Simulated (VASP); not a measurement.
# PbS (F-43m) in VASP: a series of runs, part 2 of 2

VASP 6.6.1.

## Step 3: G0W0 quasiparticle levels, PBE

POSCAR reads:

```
PbS
1.0
    0.0000000000      3.3009774971      3.3009774971
    3.3009774971      0.0000000000      3.3009774971
    3.3009774971      3.3009774971      0.0000000000
Pb S
1 1
Direct
    0.0000000000      0.0000000000      0.0000000000
    0.2500000000      0.2500000000      0.2500000000
```

INCAR.step1 reads:

```
ALGO = Normal ; EDIFF = 1E-8
ENCUT = 500 ; GGA = PE
ISMEAR = 0 ; LASPH = True
LCHARG = False ; LREAL = False
LWAVE = True ; NELM = 80
PREC = Accurate ; SIGMA = 0.01
```

INCAR.step2 reads:

```
ALGO = Exact ; EDIFF = 1E-8
ENCUT = 500 ; GGA = PE
ISMEAR = 0 ; ISTART = 1
LASPH = True ; LCHARG = False
LOPTICS = True ; LREAL = False
LWAVE = True ; NBANDS = 71
NELM = 1 ; PREC = Accurate
SIGMA = 0.01
```

INCAR.step3 reads:

```
ALGO = EVGW0 ; EDIFF = 1E-8
ENCUT = 500 ; ENCUTGW = 80.0
GGA = PE ; ISMEAR = 0
ISTART = 1 ; LASPH = True
LCHARG = False ; LREAL = False
LWAVE = False ; NBANDS = 71
NBANDSGW = 19 ; NELMGW = 1
NOMEGA = 48 ; PREC = Accurate
PRECFOCK = Fast ; SIGMA = 0.01
```

KPOINTS reads:

```
k-points
0
Gamma
  2 2 2
```

Potentials or basis: VASP PAW PBE potentials, release 64 (Pb_d_GW, S_GW).

Started as:

```bash
> cat potpaw_PBE.64/Pb_d_GW/POTCAR potpaw_PBE.64/S_GW/POTCAR > POTCAR
> cp INCAR.step1 INCAR
> mpirun -np 1 vasp_std > vasp.out
> cp INCAR.step2 INCAR
> mpirun -np 1 vasp_std > vasp.out
> cp INCAR.step3 INCAR
> mpirun -np 1 vasp_std > vasp.out
```

OUTCAR:

```text
EDIFF = 1E-8
   ENCUT = 500
   ENCUTGW = 80.0
   GGA = PE
   ISMEAR = 0
   ISTART = 1
   LASPH = True
   LREAL = False
   NELMGW = 1
   PREC = Accurate
   PRECFOCK = Fast

 ion  position               nearest neighbor table
   1  0.000  0.000  0.000-
   2  0.250  0.250  0.250-

  LATTYP: Found a face centered cubic cell.
 ALAT       =     6.6019549942

  Lattice vectors:

 A1 = (   0.0000000000,   3.3009774971,   3.3009774971)
 A2 = (   3.3009774971,   0.0000000000,   3.3009774971)
 A3 = (   3.3009774971,   3.3009774971,   0.0000000000)

Analysis of symmetry for initial positions (statically):
=====================================================================
 Subroutine PRICEL returns:
 Original cell was already a primitive cell.

 Routine SETGRP: Setting up the symmetry group for a
 face centered cubic supercell.

 Subroutine GETGRP returns: Found 24 space group operations
 (whereof 24 operations were pure point group operations)
 out of a pool of 48 trial point group operations.

The static configuration has the point symmetry T_d .

Analysis of symmetry for dynamics (positions and initial velocities):
=====================================================================
 Subroutine PRICEL returns:
 Original cell was already a primitive cell.

 Routine SETGRP: Setting up the symmetry group for a
 face centered cubic supercell.

 Subroutine GETGRP returns: Found 24 space group operations
 (whereof 24 operations were pure point group operations)
 out of a pool of 48 trial point group operations.

The dynamic configuration has the point symmetry T_d .

 Subroutine INISYM returns: Found 24 space group operations
 (whereof 24 operations are pure point group operations),
[... 64 lines left out ...]
 SYSTEM =  unknown system
   PREC   = accura    normal or accurate (medium, high low for compatibility)
   ISTART =      1    job   : 0-new  1-cont  2-samecut
   ICHARG =      0    charge: 1-file 2-atom 10-const
   ISPIN  =      1    spin polarized calculation?
   LNONCOLLINEAR =      F non collinear calculations
   LSORBIT =      F    spin-orbit coupling
   LASPH  =      T    aspherical Exc in radial PAW
   ENCUT  =  500.0 eV  36.75 Ry    6.06 a.u.   8.51  8.51  8.51*2*pi/ulx,y,z
   NELM   =     60;   NELMIN=  2; NELMDL=  0     # of ELM steps
   EDIFF  = 0.1E-07   stopping-criterion for ELM
   LREAL  =      F    real-space projection
   EDIFFG = 0.1E-06   stopping-criterion for IOM
   NSW    =      0    number of steps for IOM
   IBRION =     -1    ionic relax: 0-MD 1-quasi-New 2-CG
   NFREE  =      0    steps in history (QN), initial steepest desc. (CG)
   ISIF   =      0    stress and relaxation
   ISYM   =      3    0-nonsym 1-usesym 2-fastsym
   POTIM  = 0.5000    time-step for ionic-motion
   TEBEG  =    0.0;   TEEND  =   0.0 temperature during run
   PSTRESS=    0.0 pullay stress
   NELECT =      22.0000    total number of electrons
   NUPDOWN=      -1.0000    fix difference up-down
   EMIN   =  10.00;   EMAX   =-10.00  energy-range for DOS
   EFERMI =   0.00;   METHOD = LEGACY
   ISMEAR =     0;   SIGMA  =   0.01  broadening in eV -4-tet -1-fermi 0-gaus
   EFERMI_NEDOS =   21; number of points for ismear=-14 and -15
   IALGO  =     38    algorithm
   IMIX   =      4    mixing-type and parameters
     AMIX     =   0.40;   BMIX     =  1.00
     AMIX_MAG =   1.60;   BMIX_MAG =  1.00
  volume/ion in A,a.u.               =      35.97       242.73
  Fermi-wavevector in a.u.,A,eV,Ry     =   1.102969  2.084308 16.552029  1.216540
  Thomas-Fermi vector in A             =   2.239420
   LORBIT       =      0    0 simple, 1 ext, 2 COOP (PROOUT), +10 PAW based schemes
   GGA     = PE    functional components
   LHFCALC =     T    Hartree Fock is set to
   PRECFOCK=fast      Normal, Fast or Accurate (Low or Medium for compatibility)
   ENCUT4O =  -1.0   cutoff for four orbital integrals eV
   NKREDX  =     1    reduce k-point grid by
   NKREDY  =     1    reduce k-point grid by
   NKREDZ  =     1    reduce k-point grid by
   AEXX    =    1.0000 exact exchange contribution
   HFSCREEN=    0.0000 screening length (either q_TF or 0.3 A-1)
   HFSCREENC=   0.0000 screening length for correlation (either q_TF or 0.3 A-1)
   ENCUTFOCK=  -1.0 apply spherical cutoff to Coloumb kernel
   IVDW    =     0    specifies the selected vdW correction
   LEPSILON=     F    determine dielectric tensor
   LRPA    =     F    only Hartree local field effects (RPA)
   LRPAFORCE           =     F    calculate RPA forces
   ENCUTGW             =  80.0    cutoff for response function in eV
   ENCUTGWSOFT         =  64.0    soft cutoff for Coulomb kernel in GW response function in eV
   ENCUTLF             =  -1.0    cutoff for local field effects
   NELMGW              =     1    number of iterations in solving QP/BSE equation
   NELMHF              =     1    number of iterations in the inner HF iteration
   NKREDLFX            =     1    NKREDLFY  =   1   NKREDLFZ  =   1
 non-spin polarized calculation
 Gauss-broadening in eV      SIGMA  =   0.01
  energy-cutoff  :      500.00
  volume of cell :       71.94
 maximum number of plane-waves:      1850
 NGX is ok and might be reduce to    36
  NGX = 20; NGY = 20; NGZ = 20
   NGX = 17   NGY = 17   NGZ = 17
 maximum number of plane-waves:       120
 NGX is ok and might be reduce to    14

 QP shifts <psi_nk| G(iteration)W_0 |psi_nk>: iteration 1
 for sc-GW calculations column KS-energies equals QP-energies in previous step
 and V_xc(KS)=  KS-energies - (<T + V_ion + V_H > + <T+V_H+V_ion>^1  + <V_x>^1)

 k-point   1 :       0.0000    0.0000    0.0000
  band No.  KS-energies  QP-energies   sigma(KS)   V_xc(KS)     V^pw_x(r,r')   Z            occupation Imag(sigma)

      1    -137.9328    -165.9583     -29.8581       5.4456     -36.1871       0.7938       2.0000       1.1815
      2     -15.2557     -24.2713     -20.9179      -9.8747     -25.3418       0.8164       2.0000       1.1209
      3     -15.2557     -24.2713     -20.9179      -9.8747     -25.3418       0.8164       2.0000       1.1209
      4     -15.2557     -24.2713     -20.9179      -9.8747     -25.3418       0.8164       2.0000       1.1209
      5     -15.2186     -24.2573     -20.9323      -9.8508     -25.3135       0.8156       2.0000       1.0853
      6     -15.2186     -24.2573     -20.9323      -9.8508     -25.3135       0.8156       2.0000       1.0853
[... 44 lines left out ...]
      5     -15.2281     -24.2444     -20.9409      -9.8680     -25.3445       0.8143       2.0000       1.1000
      6     -15.2092     -24.2202     -20.9471      -9.8533     -25.3249       0.8123       2.0000       1.0818
[... 11 lines left out ...]
     18      11.5162      12.8121      -7.5015      -9.0245      -3.9196       0.8509       0.0000      -0.9084
     19      11.5162      12.8121      -7.5015      -9.0245      -3.9196       0.8509       0.0000      -0.9084
```

OUTCAR.step1:

```text
EDIFF = 1E-8
   ENCUT = 500
   GGA = PE
   ISMEAR = 0
   LASPH = True
[... 251 lines left out ...]
 -----------------------------------------------------------------------------------
      0.00000      0.00000      0.00000         0.000000      0.000000      0.000000
      1.65049      1.65049      1.65049        -0.000000     -0.000000     -0.000000
 -----------------------------------------------------------------------------------
    total drift:                                0.000000      0.000000      0.000000

  FREE ENERGIE OF THE ION-ELECTRON SYSTEM (eV)
  ---------------------------------------------------
  free  energy   TOTEN  =        -8.5989879253 eV

  energy  without entropy=       -8.5989879253  energy(sigma->0) =       -8.59898793
```

Wall time 2.1 min (1 thread of Intel Xeon 8259CL, shared host); peak memory 0.66 GiB.

Results:

* Band gap on the k mesh, mean-field level: 1.30 eV, direct
* Quasiparticle gap: 2.72 eV
* Least direct quasiparticle gap: 2.72 eV

Mean-field levels at points of the mesh, in eV from the valence-band top:
```csv
k point,band 8,band 9,band 10,band 11,band 12,band 13,band 14,band 15
"(0.00, 0.00, 0.00)",-5.48,-1.25,-1.25,-1.25,2.97,2.97,2.97,5.75
"(0.50, 0.00, 0.00)",-7.24,-1.76,-1.76,-1.45,3.68,3.68,4.08,7.53
"(0.50, 0.50, 0.00)",-7.64,-2.45,-2.45,0.00,1.30,5.57,5.57,6.40
```

Caveat: the k points lie up to 0.82 Å⁻¹ apart; screening cutoff and mesh are small and nothing is extrapolated, so the quasiparticle values aren't converged; spin-orbit coupling is left out, which moves the levels of the heavy elements.

## Step 4: G0W0 quasiparticle levels, PBE

POSCAR is that of step 3.

INCAR.step1 reads:

```
SYSTEM = PbS
ALGO = Normal
EDIFF = 1E-8
ENCUT = 500
GGA = PE
ISMEAR = 0
LASPH = .True.
LCHARG = .False.
LREAL = .False.
LWAVE = .True.
NELM = 100
PREC = Accurate
SIGMA = 0.01
```

INCAR.step2 reads:

```
SYSTEM = PbS
ALGO = Exact
EDIFF = 1E-8
ENCUT = 500
GGA = PE
ISMEAR = 0
ISTART = 1
LASPH = .True.
LCHARG = .False.
LOPTICS = .True.
LREAL = .False.
LWAVE = .True.
NBANDS = 71
NELM = 1
PREC = Accurate
SIGMA = 0.01
```

INCAR.step3 reads:

```
SYSTEM = PbS
ALGO = EVGW0
EDIFF = 1E-8
ENCUT = 500
ENCUTGW = 80.0
GGA = PE
ISMEAR = 0
ISTART = 1
LASPH = .True.
LCHARG = .False.
LREAL = .False.
LWAVE = .False.
NBANDS = 71
NBANDSGW = 19
NELMGW = 1
NOMEGA = 48
PREC = Accurate
PRECFOCK = Fast
SIGMA = 0.01
```

KPOINTS reads:

```
k-points
0
Gamma
  2 2 2
  0 0 0
```

Potentials or basis: VASP PAW PBE potentials, release 64 (Pb_d_GW, S_GW).

Started as:

```bash
> cat potpaw_PBE.64/Pb_d_GW/POTCAR potpaw_PBE.64/S_GW/POTCAR > POTCAR
> cp INCAR.step1 INCAR
> mpirun -np 1 vasp_std > vasp.out
> cp INCAR.step2 INCAR
> mpirun -np 1 vasp_std > vasp.out
> cp INCAR.step3 INCAR
> mpirun -np 1 vasp_std > vasp.out
```

OUTCAR:

```text
SYSTEM = PbS
   EDIFF = 1E-8
   ENCUT = 500
   ENCUTGW = 80.0
   GGA = PE
   ISMEAR = 0
   ISTART = 1
   LASPH = .True.
   LREAL = .False.
   NELMGW = 1
   PREC = Accurate
   PRECFOCK = Fast

 ion  position               nearest neighbor table
   1  0.000  0.000  0.000-
   2  0.250  0.250  0.250-

  LATTYP: Found a face centered cubic cell.
 ALAT       =     6.6019549942

  Lattice vectors:

 A1 = (   0.0000000000,   3.3009774971,   3.3009774971)
 A2 = (   3.3009774971,   0.0000000000,   3.3009774971)
 A3 = (   3.3009774971,   3.3009774971,   0.0000000000)

Analysis of symmetry for initial positions (statically):
=====================================================================
 Subroutine PRICEL returns:
 Original cell was already a primitive cell.

 Routine SETGRP: Setting up the symmetry group for a
 face centered cubic supercell.

 Subroutine GETGRP returns: Found 24 space group operations
[... 113 lines left out ...]
   IMIX   =      4    mixing-type and parameters
     AMIX     =   0.40;   BMIX     =  1.00
     AMIX_MAG =   1.60;   BMIX_MAG =  1.00
  volume/ion in A,a.u.               =      35.97       242.73
  Fermi-wavevector in a.u.,A,eV,Ry     =   1.102969  2.084308 16.552029  1.216540
  Thomas-Fermi vector in A             =   2.239420
   LORBIT       =      0    0 simple, 1 ext, 2 COOP (PROOUT), +10 PAW based schemes
   GGA     = PE    functional components
   LHFCALC =     T    Hartree Fock is set to
   PRECFOCK=fast      Normal, Fast or Accurate (Low or Medium for compatibility)
   ENCUT4O =  -1.0   cutoff for four orbital integrals eV
   NKREDX  =     1    reduce k-point grid by
   NKREDY  =     1    reduce k-point grid by
   NKREDZ  =     1    reduce k-point grid by
   AEXX    =    1.0000 exact exchange contribution
   HFSCREEN=    0.0000 screening length (either q_TF or 0.3 A-1)
   HFSCREENC=   0.0000 screening length for correlation (either q_TF or 0.3 A-1)
   ENCUTFOCK=  -1.0 apply spherical cutoff to Coloumb kernel
   IVDW    =     0    specifies the selected vdW correction
   LEPSILON=     F    determine dielectric tensor
   LRPA    =     F    only Hartree local field effects (RPA)
   LRPAFORCE           =     F    calculate RPA forces
   ENCUTGW             =  80.0    cutoff for response function in eV
   ENCUTGWSOFT         =  64.0    soft cutoff for Coulomb kernel in GW response function in eV
   ENCUTLF             =  -1.0    cutoff for local field effects
   NELMGW              =     1    number of iterations in solving QP/BSE equation
   NELMHF              =     1    number of iterations in the inner HF iteration
   NKREDLFX            =     1    NKREDLFY  =   1   NKREDLFZ  =   1
 non-spin polarized calculation
 Gauss-broadening in eV      SIGMA  =   0.01
  energy-cutoff  :      500.00
  volume of cell :       71.94
 maximum number of plane-waves:      1850
 NGX is ok and might be reduce to    36
  NGX = 20; NGY = 20; NGZ = 20
   NGX = 17   NGY = 17   NGZ = 17
 maximum number of plane-waves:       120
 NGX is ok and might be reduce to    14

 QP shifts <psi_nk| G(iteration)W_0 |psi_nk>: iteration 1
 for sc-GW calculations column KS-energies equals QP-energies in previous step
 and V_xc(KS)=  KS-energies - (<T + V_ion + V_H > + <T+V_H+V_ion>^1  + <V_x>^1)

 k-point   1 :       0.0000    0.0000    0.0000
  band No.  KS-energies  QP-energies   sigma(KS)   V_xc(KS)     V^pw_x(r,r')   Z            occupation Imag(sigma)

      1    -137.9328    -165.9583     -29.8581       5.4456     -36.1871       0.7938       2.0000       1.1815
      2     -15.2557     -24.2713     -20.9179      -9.8747     -25.3418       0.8164       2.0000       1.1209
      3     -15.2557     -24.2713     -20.9179      -9.8747     -25.3418       0.8164       2.0000       1.1209
      4     -15.2557     -24.2713     -20.9179      -9.8747     -25.3418       0.8164       2.0000       1.1209
      5     -15.2186     -24.2573     -20.9323      -9.8508     -25.3135       0.8156       2.0000       1.0853
      6     -15.2186     -24.2573     -20.9323      -9.8508     -25.3135       0.8156       2.0000       1.0853
[... 44 lines left out ...]
      5     -15.2281     -24.2444     -20.9409      -9.8680     -25.3445       0.8143       2.0000       1.1000
      6     -15.2092     -24.2202     -20.9471      -9.8533     -25.3249       0.8123       2.0000       1.0818
[... 11 lines left out ...]
     18      11.5162      12.8121      -7.5015      -9.0245      -3.9196       0.8509       0.0000      -0.9084
     19      11.5162      12.8121      -7.5015      -9.0245      -3.9196       0.8509       0.0000      -0.9084
```

OUTCAR.step1:

```text
SYSTEM = PbS
   EDIFF = 1E-8
   ENCUT = 500
   GGA = PE
   ISMEAR = 0
   LASPH = .True.
   LREAL = .False.
[... 251 lines left out ...]
      0.00000      0.00000      0.00000         0.000000      0.000000      0.000000
      1.65049      1.65049      1.65049        -0.000000     -0.000000     -0.000000
 -----------------------------------------------------------------------------------
    total drift:                                0.000000      0.000000      0.000000

  FREE ENERGIE OF THE ION-ELECTRON SYSTEM (eV)
  ---------------------------------------------------
  free  energy   TOTEN  =        -8.5989879253 eV

  energy  without entropy=       -8.5989879253  energy(sigma->0) =       -8.59898793
```

Run time: 47 s. Hardware: 1 thread of Intel Xeon Platinum 8559C (Emerald Rapids), shared host; peak memory 0.66 GiB.

Results:

```yaml
Band_gap_on_the_k_mesh_mean-field_level: 1.30 eV, direct
Quasiparticle_gap: 2.72 eV
Least_direct_quasiparticle_gap: 2.72 eV
```

Mean-field levels at points of the mesh, in eV from the valence-band top:
```tsv
k point	band 9	band 10	band 11	band 12	band 13	band 14
(0.00, 0.00, 0.00)	-1.25	-1.25	-1.25	2.97	2.97	2.97
(0.50, 0.00, 0.00)	-1.76	-1.76	-1.45	3.68	3.68	4.08
(0.50, 0.50, 0.00)	-2.45	-2.45	0.00	1.30	5.57	5.57
```

Caveat: the k points lie up to 0.82 Å⁻¹ apart; screening cutoff and mesh are small and nothing is extrapolated, so the quasiparticle values aren't converged; spin-orbit coupling is left out, which moves the levels of the heavy elements. A k mesh can miss the band edges.

Refining the calculation:

The output of one of the VASP runs behind these results (PbS, GW on PBE, 2×2×2 mesh) holds a warning:

```
Automatic setting of frequency mesh for GW failed. Frequency mesh
properly not suitable for determining QP energies. Consider
increasing number of kpoints.
```

The frequency grid, with NOMEGA = 48 and OMEGAMAX left to VASP, is too coarse for a Kohn–Sham gap of 1.30 eV. The warning speaks of k-points, but it appears when OMEGAMAX/NOMEGA is more than about half the Kohn–Sham gap, and a denser frequency grid ends it on the same k mesh.

So the calculation was run again with these lines in the INCAR, and nothing else changed:

```
NOMEGA = 96
OMEGAMAX = 30
```

The warning no longer appears. A third run, with NOMEGA = 192, tests whether that is enough.

|  | first run | second run | third run |
| --- | --- | --- | --- |
| quasiparticle gap (eV) | 2.72 | 1.86 | 1.86 |

The coarse grid made the gap 0.86 eV too wide. Refining further doesn't move it, so about 1.86 eV is the value to keep from these settings. The k mesh, the bands and the response cutoff are unchanged, so this says nothing about their convergence.

All runs used VASP 6.6.1, the later ones in a build with local bug fixes that don't change this comparison. The second took 66 s on one core of an Intel Xeon Platinum 8375C, on a shared host.
